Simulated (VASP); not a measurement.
**Nb16O (a cell with a defect): single point with PBE**

Nb16O (a cell with a defect):

```
Nb O
1.0
     6.68516    0.00000    0.00000
     0.00000    6.68516    0.00000
     0.00000    0.00000    6.68516
Nb O
16 1
Cartesian
  -0.0304 -0.0821 0.0040
  1.6711 1.5589 1.5365
  -0.0353 -0.0941 3.3466
  1.6712 1.5594 5.1571
  -0.0013 3.2947 0.0045
  1.6720 5.0141 1.6411
  -0.1376 3.3620 3.3473
  1.6724 5.0152 5.0534
  3.3714 -0.0807 0.0044
  5.0132 1.6244 1.6734
  3.3775 -0.0916 3.3470
  5.0135 1.6253 5.0202
  3.3457 3.2977 0.0048
  5.0146 5.0020 1.6466
  3.4810 3.3624 3.3473
  5.0149 5.0026 5.0481
  1.6712 2.4604 3.3466
```

```yaml
Program: VASP 6.6.1
Task: single point
Functional: PBE
Potentials_or_basis: VASP PAW PBE potentials, release 64 (Nb_sv, O)
Cutoff: 520 eV
k_mesh: 3 × 3 × 3
Occupations: fermi-dirac, width 0.5 eV
Spin: no spin polarisation
Dipole_correction: no
Further_INCAR_settings: ALGO = Normal; EDIFF = 1e-06; NBANDS = 121
```

| Item | Value |
| --- | --- |
| Pressure | 5.2 GPa |
| Largest force | 0.047 eV/Å |
| Band gap on the k mesh | zero (bands 107 and 108 overlap by 1.16 eV) |

Forces on the atoms (eV/Å):
```
Nb   0.012  0.006  0.004
Nb  -0.002  0.023  0.041
Nb   0.005  0.005  0.003
Nb  -0.001  0.023 -0.039
Nb  -0.008  0.009  0.000
Nb  -0.003  0.006 -0.001
Nb   0.024 -0.020 -0.001
Nb  -0.006 -0.002 -0.002
Nb   0.008 -0.004  0.001
Nb   0.006  0.007 -0.001
Nb   0.000 -0.013  0.000
Nb   0.004  0.001  0.004
Nb  -0.002 -0.012 -0.002
Nb  -0.005  0.002  0.000
Nb  -0.034 -0.020  0.000
Nb  -0.008 -0.001 -0.006
O    0.011 -0.010  0.000
```

Stress tensor (GPa, compression positive):
```
 5.56 -0.01  0.00
-0.01  4.49  0.00
 0.00  0.00  5.56
```

Levels at points of the mesh, in eV from the Fermi level:
```csv
k point,band 105,band 106,band 107,band 108,band 109,band 110,band 111,band 112,band 113,band 114
"(0.00, 0.00, 0.00)",0.41,0.41,0.49,0.50,0.58,0.58,0.64,0.65,0.69,1.13
```

Run time: 57 min on 1 thread of Intel Xeon 8259CL, on a shared host, peak memory 0.57 GiB.

Caveat: so wide a smearing shifts energies and pressures.

Checking the settings:

There is a warning in the output of the VASP run above:

```
Your highest band is occupied at some k-points! Unless you are
performing a calculation for an insulator or semiconductor, without
unoccupied bands, you have included TOO FEW BANDS!! Please increase
the parameter NBANDS in file INCAR to ensure that the highest band
is unoccupied at all k-points. It is always recommended to include
a few unoccupied bands to accelerate the convergence of
molecular-dynamics runs (even for insulators or semiconductors),
since the presence of unoccupied bands improves wavefunction
prediction and helps to suppress 'band-crossings'.
```

With 121 bands the highest one wasn't always empty. A run without an empty band can't tell whether further states should be occupied, and if they should, its results are off.

The run was repeated with this line in the INCAR, all else as before:

```
NBANDS = 170
```

The warning no longer appears.

|  | first run | second run |
| --- | --- | --- |
| energy per atom, σ → 0 (eV) | -10.0940 | -10.0822 |
| pressure (GPa) | 5.20 | 5.47 |
| largest force on an atom (eV/Å) | 0.047 | 0.044 |

With the change the energy per atom rises by 0.0118 eV and the pressure rises by 0.27 GPa. As far as this setting goes, the second run's values are the better ones. The other settings and the input cell are as before, and weren't tested.

Both runs used VASP 6.6.1, the later one in a build with local bug fixes that don't change this comparison. The second took 14 min on one core of an Intel Xeon 6975P-C, on a shared host.

The run was launched with:

```sh
cat potpaw_PBE.64/Nb_sv/POTCAR potpaw_PBE.64/O/POTCAR > POTCAR
mpirun -np 1 vasp_std > vasp.out
```
